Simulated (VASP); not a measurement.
A run of VASP 6.6.1 is set up as follows.

INCAR

```
PREC = Accurate
ENCUT = 520
EDIFF = 1E-6
ISMEAR = -1
SIGMA = 0.17
LREAL = Auto
LASPH = T
NELM = 80
ALGO = Normal
ISIF = 2
LWAVE = F
LCHARG = F
GGA = PE
NBANDS = 78
```

The input KPOINTS:

```
regular mesh
0
Gamma
  2 2 2
```

POSCAR

```
Fe
1.0
    6.0137380000      0.0000000000      0.0000000000
    0.0000000000      6.0137380000      0.0000000000
    0.0000000000      0.0000000000      6.0137380000
Fe
16
Direct
   -0.0026273177      0.0013302874      0.0241280881
    0.4982757812      0.0023778888     -0.0293162090
   -0.0170110504      0.5028985300     -0.0080149817
    0.0360341605      0.0222656857      0.4811150735
    0.2807072739      0.2202457107      0.2966540943
    0.5126761425      0.5264113601     -0.0384120492
    0.4969953796     -0.0202369974      0.5557441977
    0.7229613262      0.2535694106      0.2936276905
    0.0262232907      0.4731167204      0.4405579358
    0.2483314039      0.7933834164      0.2716779481
    0.2144755891      0.2409150515      0.7195025789
    0.5304853653      0.5029816730      0.5267771892
    0.7433313523      0.7547053097      0.2599215330
    0.7661457815      0.2148247895      0.7569667984
    0.2974855240      0.8225832253      0.7815937442
    0.7528429074      0.7659628670      0.7655305236
```

Potentials or basis: VASP PAW PBE potentials, release 64 (Fe).

The run is started by

```bash
$ cat potpaw_PBE.64/Fe/POTCAR > POTCAR
$ mpirun -np 1 vasp_std > vasp.out
```

(1) Predict the band gap on the k mesh.

(2) What does it give for the pressure?

(3) Predict the largest force.

Answers

(1) zero (bands 64 and 65 overlap by 0.09 eV).

(2) -26.4 GPa.

(3) 4.275 eV/Å.

Caveat: the k points lie up to 0.52 Å⁻¹ apart; atoms lie so close that the PAW spheres overlap strongly, which falsifies energies and pressures; the run has no spin polarisation; forces of over 1 eV/Å act on the atoms, so gaps and moduli don't describe the material at rest.

Run time: the PBE single point behind this (16 atoms in its input) took 15 min on one MPI rank of AMD EPYC 7R43 (Zen 3). The host was shared with other jobs.

Checking the settings:

The output of the VASP run above holds a warning:

```
Your highest band is occupied at some k-points! Unless you are
performing a calculation for an insulator or semiconductor, without
unoccupied bands, you have included TOO FEW BANDS!! Please increase
the parameter NBANDS in file INCAR to ensure that the highest band
is unoccupied at all k-points. It is always recommended to include
a few unoccupied bands to accelerate the convergence of
molecular-dynamics runs (even for insulators or semiconductors),
since the presence of unoccupied bands improves wavefunction
prediction and helps to suppress 'band-crossings'.
```

With 78 bands the highest one wasn't always empty. A run without an empty band can't tell whether further states should be occupied, and if they should, its results are off.

The run was repeated with this line in the INCAR, and nothing else changed:

```
NBANDS = 110
```

The warning no longer appears.

|  | first run | second run |
| --- | --- | --- |
| energy per atom, σ → 0 (eV) | -7.2907 | -7.2872 |
| pressure (GPa) | -26.39 | -26.23 |
| largest force on an atom (eV/Å) | 4.275 | 4.286 |

With the change the energy per atom rises by 0.0035 eV. As far as this setting goes, the second run's values are the better ones. The other settings and the input cell are as before, and weren't tested.

Both runs used VASP 6.6.1, the later one in a build with local bug fixes that don't change this comparison. The second took 14 min on one core of an Intel Xeon Platinum 8375C, on a shared host.
